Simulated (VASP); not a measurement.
# Eu3Si (Pm-3m) in VASP: single point with PBE+U

Aim: the single point of Eu3Si with PBE+U.

Program: VASP 6.6.1. These are calculated values, not measurements. Logs are shortened: lines on timing, memory, paths and dates and some standing lists are left out, and cuts for length are marked.

**1. The cell of the first run**

Symmetry: Pm-3m, No. 221, cubic system. The conventional cell has a = 4.838 Å, b = 4.838 Å, c = 4.838 Å, α = 90.00°, β = 90.00°, γ = 90.00°. Within 4.5 Å of Eu (site symmetry 4/mmm) lie 8 Eu at 3.42 Å and 4 Si at 3.42 Å. Within 4.5 Å of Si (site symmetry m-3m) lie 12 Eu at 3.42 Å.

**2. Single point, PBE+U, collinear spin, ferromagnetic start**

INCAR reads:

```
SYSTEM = Eu3Si
  PREC = Accurate
  ENCUT = 520
  EDIFF = 1E-6
  ISMEAR = 0
  SIGMA = 0.05
  LREAL = .False.
  LASPH = .True.
  NELM = 150
  ALGO = Normal
  ISIF = 2
  LWAVE = .False.
  LCHARG = .False.
  ISPIN = 2
  MAGMOM = 7 7 7 0
  LORBIT = 11
  LMAXMIX = 6
  LDAU = .True.
  LDAUTYPE = 2
  LDAUL = 3 -1
  LDAUU = 6 0
  LDAUJ = 0 0
  LDAUPRINT = 1
  GGA = PE
  NBANDS = 40
```

KPOINTS reads:

```
regular mesh
0
Gamma
  8 8 8
  0 0 0
```

POSCAR reads:

```
Eu3Si
1.0
    4.8379082843      0.0000000000      0.0000000000
    0.0000000000      4.8379082843      0.0000000000
    0.0000000000      0.0000000000      4.8379082843
Eu Si
3 1
Direct
    0.0000000000      0.5000000000      0.5000000000
    0.5000000000      0.5000000000      0.0000000000
    0.5000000000      0.0000000000      0.5000000000
    0.0000000000      0.0000000000      0.0000000000
```

Potentials or basis: VASP PAW PBE potentials, release 64 (Eu, Si).

Run with:

```console
$ cat potpaw_PBE.64/Eu/POTCAR potpaw_PBE.64/Si/POTCAR > POTCAR
$ mpirun -np 1 vasp_std > vasp.out
```

OUTCAR:

```text
SYSTEM = Eu3Si
   PREC = Accurate
   ENCUT = 520
   EDIFF = 1E-6
   ISMEAR = 0
   LREAL = .False.
   LASPH = .True.
   NELM = 150
   ISIF = 2
   ISPIN = 2
   LORBIT = 11
   GGA = PE

 ion  position               nearest neighbor table
   1  0.000  0.500  0.500-   2 3.42   3 3.42   2 3.42   3 3.42   2 3.42   3 3.42   2 3.42   3 3.42

   2  0.500  0.500  0.000-   1 3.42   3 3.42   1 3.42   3 3.42   3 3.42   3 3.42   1 3.42   1 3.42

   3  0.500  0.000  0.500-   1 3.42   2 3.42   2 3.42   1 3.42   2 3.42   2 3.42   1 3.42   1 3.42

   4  0.000  0.000  0.000-

  LATTYP: Found a simple cubic cell.
 ALAT       =     4.8379082843

  Lattice vectors:

 A1 = (   4.8379082843,   0.0000000000,   0.0000000000)
 A2 = (   0.0000000000,   4.8379082843,   0.0000000000)
 A3 = (   0.0000000000,   0.0000000000,   4.8379082843)

Analysis of symmetry for initial positions (statically):
=====================================================================
 Subroutine PRICEL returns:
 Original cell was already a primitive cell.

 Routine SETGRP: Setting up the symmetry group for a
 simple cubic supercell.

 Subroutine GETGRP returns: Found 48 space group operations
 (whereof 48 operations were pure point group operations)
 out of a pool of 48 trial point group operations.

The static configuration has the point symmetry O_h .

Analysis of symmetry for dynamics (positions and initial velocities):
=====================================================================
 Subroutine PRICEL returns:
 Original cell was already a primitive cell.

 Routine SETGRP: Setting up the symmetry group for a
 simple cubic supercell.

 Subroutine GETGRP returns: Found 48 space group operations
 (whereof 48 operations were pure point group operations)
 out of a pool of 48 trial point group operations.

The dynamic configuration has the point symmetry O_h .

Analysis of structural, dynamic, and magnetic symmetry:
=====================================================================
 Subroutine PRICEL returns:
 Original cell was already a primitive cell.

 Routine SETGRP: Setting up the symmetry group for a
 simple cubic supercell.

 Subroutine GETGRP returns: Found 48 space group operations
 (whereof 48 operations were pure point group operations)
 out of a pool of 48 trial point group operations.

The overall configuration has the point symmetry O_h .

 Subroutine INISYM returns: Found 48 space group operations
 (whereof 48 operations are pure point group operations),
 and found     1 'primitive' translations

----------------------------------------------------------------------------------------

                                     Primitive cell

  volume of cell :     113.2330

[... 110 lines left out ...]
   IMIX   =      4    mixing-type and parameters
     AMIX     =   0.40;   BMIX     =  1.00
     AMIX_MAG =   1.60;   BMIX_MAG =  1.00
  volume/ion in A,a.u.               =      28.31       191.03
  Fermi-wavevector in a.u.,A,eV,Ry     =   1.286880  2.431851 22.532071  1.656060
  Thomas-Fermi vector in A             =   2.418928
   LORBIT       =     11    0 simple, 1 ext, 2 COOP (PROOUT), +10 PAW based schemes
 LDA+U is selected, type is set to LDAUTYPE =  2
   angular momentum for each species LDAUL =     3   -1
   U (eV)           for each species LDAUU =   6.0  0.0
   J (eV)           for each species LDAUJ =   0.0  0.0
   GGA     = PE    functional components
   LHFCALC =     F    Hartree Fock is set to
   AEXX    =    0.0000 exact exchange contribution
   IVDW    =     0    specifies the selected vdW correction
   LEPSILON=     F    determine dielectric tensor
   LRPA    =     F    only Hartree local field effects (RPA)
 spin polarized calculation
 Gauss-broadening in eV      SIGMA  =   0.05
  energy-cutoff  :      520.00
  volume of cell :      113.23
 maximum number of plane-waves:      3112
 NGX is ok and might be reduce to    36
   NGX = 17   NGY = 17   NGZ = 17

atom =   1  type =  1  l = 3

 onsite density matrix

spin component  1
[... 103 lines left out ...]
  o =  0.0002  v =  0.0000  0.0000  0.0000  0.0000  0.0000  0.0000  0.0000  0.6124  0.0000 -0.7906  0.0000  0.0000  0.0000 -0.0000      0.0000  0.0000  0.0000  0.0000  0.0000  0.0000  0.0000  0.0000  0.0000  0.0000  0.0000  0.0000  0.0000  0.0000
  o =  0.0004  v =  0.0000  0.0000  0.0000  0.0000  0.0000  0.0000  0.0000  0.0000  0.0000 -0.0000  0.0009 -0.1894  0.0005  0.9819      0.0000  0.0000  0.0000  0.0000  0.0000  0.0000  0.0000  0.0000  0.0000  0.0000  0.0000  0.0000  0.0000  0.0000
  o =  0.0004  v =  0.0000  0.0000  0.0000  0.0000  0.0000  0.0000  0.0000 -0.0000 -0.0000  0.0000  0.8923  0.0002  0.4515 -0.0010      0.0000  0.0000  0.0000  0.0000  0.0000  0.0000  0.0000  0.0000  0.0000  0.0000  0.0000  0.0000  0.0000  0.0000
  o =  0.0006  v =  0.0000  0.0000  0.0000  0.0000  0.0000  0.0000  0.0000 -0.0000  1.0000 -0.0000  0.0000 -0.0000 -0.0000 -0.0000      0.0000  0.0000  0.0000  0.0000  0.0000  0.0000  0.0000  0.0000  0.0000  0.0000  0.0000  0.0000  0.0000  0.0000
  o =  0.0007  v =  0.0000  0.0000  0.0000  0.0000  0.0000  0.0000  0.0000  0.7906  0.0000  0.6124  0.0000  0.0000 -0.0000  0.0000      0.0000  0.0000  0.0000  0.0000  0.0000  0.0000  0.0000  0.0000  0.0000  0.0000  0.0000  0.0000  0.0000  0.0000
  o =  0.0009  v =  0.0000  0.0000  0.0000  0.0000  0.0000  0.0000  0.0000 -0.0000  0.0000 -0.0000  0.0023  0.9819 -0.0046  0.1894      0.0000  0.0000  0.0000  0.0000  0.0000  0.0000  0.0000  0.0000  0.0000  0.0000  0.0000  0.0000  0.0000  0.0000
  o =  0.0009  v =  0.0000  0.0000  0.0000  0.0000  0.0000  0.0000  0.0000  0.0000  0.0000  0.0000 -0.4515  0.0050  0.8922  0.0010      0.0000  0.0000  0.0000  0.0000  0.0000  0.0000  0.0000  0.0000  0.0000  0.0000  0.0000  0.0000  0.0000  0.0000
  o =  0.9642  v = -0.0000  1.0000  0.0000  0.0000  0.0000  0.0000 -0.0000  0.0000  0.0000  0.0000  0.0000  0.0000  0.0000  0.0000      0.0000  0.0000  0.0000  0.0000  0.0000  0.0000  0.0000  0.0000  0.0000  0.0000  0.0000  0.0000  0.0000  0.0000
  o =  0.9670  v =  0.0000  0.0000 -0.0000 -0.8042 -0.0001 -0.5943  0.0062  0.0000  0.0000  0.0000  0.0000  0.0000  0.0000  0.0000      0.0000  0.0000  0.0000  0.0000  0.0000  0.0000  0.0000  0.0000  0.0000  0.0000  0.0000  0.0000  0.0000  0.0000
  o =  0.9670  v =  0.0000  0.0000 -0.0000  0.0050 -0.0227  0.0037  0.9997  0.0000  0.0000  0.0000  0.0000  0.0000  0.0000  0.0000      0.0000  0.0000  0.0000  0.0000  0.0000  0.0000  0.0000  0.0000  0.0000  0.0000  0.0000  0.0000  0.0000  0.0000
  o =  0.9722  v = -0.6124 -0.0000  0.7906 -0.0000 -0.0000  0.0000  0.0000  0.0000  0.0000  0.0000  0.0000  0.0000  0.0000  0.0000      0.0000  0.0000  0.0000  0.0000  0.0000  0.0000  0.0000  0.0000  0.0000  0.0000  0.0000  0.0000  0.0000  0.0000
  o =  0.9727  v = -0.0000 -0.0000  0.0000  0.5943 -0.0054 -0.8042 -0.0001  0.0000  0.0000  0.0000  0.0000  0.0000  0.0000  0.0000      0.0000  0.0000  0.0000  0.0000  0.0000  0.0000  0.0000  0.0000  0.0000  0.0000  0.0000  0.0000  0.0000  0.0000
  o =  0.9727  v =  0.0000 -0.0000  0.0000  0.0032  0.9997 -0.0044  0.0227  0.0000  0.0000  0.0000  0.0000  0.0000  0.0000  0.0000      0.0000  0.0000  0.0000  0.0000  0.0000  0.0000  0.0000  0.0000  0.0000  0.0000  0.0000  0.0000  0.0000  0.0000
  o =  0.9733  v = -0.7906  0.0000 -0.6124 -0.0000  0.0000  0.0000  0.0000  0.0000  0.0000  0.0000  0.0000  0.0000  0.0000  0.0000      0.0000  0.0000  0.0000  0.0000  0.0000  0.0000  0.0000  0.0000  0.0000  0.0000  0.0000  0.0000  0.0000  0.0000

 number of electron      54.9999992 magnetization      21.8622916

 Free energy of the ion-electron system (eV)
  ---------------------------------------------------
  ext. energy  EPLUGINS =         0.00000000
  ---------------------------------------------------
  free energy    TOTEN  =       -38.11476622 eV

  energy without entropy =      -38.11316071  energy(sigma->0) =      -38.11396347

 E-fermi :   3.6773     XC(G=0):  -9.9922

 val. band max:        3.6331646417   @ k =   0.2500   0.1250   0.1250
 cond. band min:       3.6943119149   @ k =   0.2500   0.2500   0.0000
 fundamental gap:      0.0611472732
 Fermi energy:         3.6772775758

 spin component 1

 k-point     1 :       0.0000    0.0000    0.0000
  band No.  band energies     occupation
      1     -37.0249      1.00000
      2     -36.8431      1.00000
      3     -36.8431      1.00000
      4     -16.4714      1.00000
      5     -16.4714      1.00000
      6     -16.4714      1.00000
[... 2009 lines left out ...]
     38      12.0747      0.00000
     39      12.1193      0.00000

 [... further k-points ...]

 [bands above 39 left out]

------------------------ aborting loop because EDIFF is reached ----------------------------------------

  FORCE on cell =-STRESS in cart. coord.  units (eV):
  Direction    XX          YY          ZZ          XY          YZ          ZX
  --------------------------------------------------------------------------------------
  -------------------------------------------------------------------------------------
  Total        2.0736514      2.0736514      2.0736514     -0.0000000     -0.0000000      0.0000000
  in kB       29.3409005     29.3409005     29.3409005     -0.0000000     -0.0000000      0.0000000
  external PRESSURE =      29.3409005 kB  Pullay stress =       0.0000000 kB

 VOLUME and BASIS-vectors are now :
 -----------------------------------------------------------------------------
  energy-cutoff  :      520.00
  volume of cell :      113.23
      direct lattice vectors                 reciprocal lattice vectors
     4.837908284  0.000000000  0.000000000     0.206700901  0.000000000  0.000000000
     0.000000000  4.837908284  0.000000000     0.000000000  0.206700901  0.000000000
     0.000000000  0.000000000  4.837908284     0.000000000  0.000000000  0.206700901

 POSITION                                       TOTAL-FORCE (eV/Angst)
 -----------------------------------------------------------------------------------
      0.00000      2.41895      2.41895         0.000000      0.000000      0.000000
      2.41895      2.41895      0.00000         0.000000      0.000000      0.000000
      2.41895      0.00000      2.41895         0.000000      0.000000      0.000000
      0.00000      0.00000      0.00000         0.000000      0.000000      0.000000
 -----------------------------------------------------------------------------------
    total drift:                                0.000000      0.000000      0.000000

  FREE ENERGIE OF THE ION-ELECTRON SYSTEM (eV)
  ---------------------------------------------------
  free  energy   TOTEN  =       -38.1147662192 eV

  energy  without entropy=      -38.1131607121  energy(sigma->0) =      -38.11396347

 total charge

# of ion       s       p       d       f       tot
--------------------------------------------------
    1        2.070   5.738   0.372   6.785  14.966
    2        2.070   5.738   0.372   6.785  14.966
    3        2.070   5.738   0.372   6.785  14.966
    4        0.763   0.822   0.000   0.000   1.585
--------------------------------------------------
tot          6.973  18.037   1.115  20.356  46.481

 magnetization (x)

# of ion       s       p       d       f       tot
--------------------------------------------------
    1        0.005  -0.101   0.146   6.777   6.828
    2        0.005  -0.101   0.146   6.777   6.828
    3        0.005  -0.101   0.146   6.777   6.828
    4       -0.018  -0.083   0.000   0.000  -0.101
--------------------------------------------------
tot         -0.003  -0.387   0.439  20.332  20.382
```

It took 7.5 min on 1 thread of Intel Xeon 8259CL, shared host; peak memory 0.42 GiB.

What came out:

```yaml
Free_energy: -38.1148 eV
Pressure: 2.9 GPa
Net_moment: 21.86 μB per cell
Site_moments: Eu +6.83; Si -0.10 μB
Valence_electrons_inside_the_program's_atomic_spheres: Eu 14.97; Si 1.58
```

Levels at points of the mesh, in eV from the Fermi level:
Spin up:
```csv
k point,band 35,band 36,band 37,band 38,band 39,band 40
"(0.00, 0.00, 0.00)",-1.55,-0.85,-0.85,-0.47,-0.47,-0.47
"(0.50, 0.00, 0.00)",-1.56,-1.23,-0.91,-0.91,0.23,0.91
"(0.50, 0.50, 0.00)",-1.58,-1.55,-1.17,-0.28,0.66,0.66
"(0.50, 0.50, 0.50)",-1.41,-1.41,-1.41,-0.57,-0.57,-0.57
```
Spin down:
```tsv
k point	band 15	band 16	band 17	band 18	band 19	band 20
(0.00, 0.00, 0.00)	-0.09	-0.09	0.21	0.21	0.21	0.60
(0.50, 0.00, 0.00)	-0.82	-0.82	-0.50	1.29	1.62	2.84
(0.50, 0.50, 0.00)	-1.85	-1.35	0.88	1.59	1.59	2.18
(0.50, 0.50, 0.50)	-0.54	-0.54	-0.29	-0.29	-0.29	3.38
```

Eigenvalues of the final occupation matrices:
| site | spin | trace | eigenvalues |
| --- | --- | --- | --- |
| site 1 f | 1 | 6.79 | 0.96 0.97 0.97 0.97 0.97 0.97 0.97 |
| site 1 f | 2 | 0.00 | 0.00 0.00 0.00 0.00 0.00 0.00 0.00 |
| site 2 f | 1 | 6.79 | 0.96 0.97 0.97 0.97 0.97 0.97 0.97 |
| site 2 f | 2 | 0.00 | 0.00 0.00 0.00 0.00 0.00 0.00 0.00 |
| site 3 f | 1 | 6.79 | 0.96 0.97 0.97 0.97 0.97 0.97 0.97 |
| site 3 f | 2 | 0.00 | 0.00 0.00 0.00 0.00 0.00 0.00 0.00 |

Caveat: the highest band isn't always empty, so the run may have too few bands; spin-orbit coupling is left out, which moves the levels of the heavy elements. The state reached can hang on the start; a lower one may exist.

Checking the settings:

The output of the VASP run above holds a warning:

```
Your highest band is occupied at some k-points! Unless you are
performing a calculation for an insulator or semiconductor, without
unoccupied bands, you have included TOO FEW BANDS!! Please increase
the parameter NBANDS in file INCAR to ensure that the highest band
is unoccupied at all k-points. It is always recommended to include
a few unoccupied bands to accelerate the convergence of
molecular-dynamics runs (even for insulators or semiconductors),
since the presence of unoccupied bands improves wavefunction
prediction and helps to suppress 'band-crossings'.
```

With 40 bands the highest one wasn't always empty. A run without an empty band can't tell whether further states should be occupied, and if they should, its results are off.

So the calculation was run again with this line in the INCAR, all else as before:

```
NBANDS = 56
```

The warning no longer appears.

|  | first run | second run |
| --- | --- | --- |
| energy per atom, σ → 0 (eV) | -9.5285 | -9.5285 |
| pressure (GPa) | 2.93 | 2.97 |
| size of the cell's net moment (μB) | 21.86 | 21.86 |

Here the values hardly move, which could only be known by checking.

Both runs used VASP 6.6.1, the later one in a build with local bug fixes. The second took 9.9 min on one core of an Intel Xeon Platinum 8259CL, on a shared host.
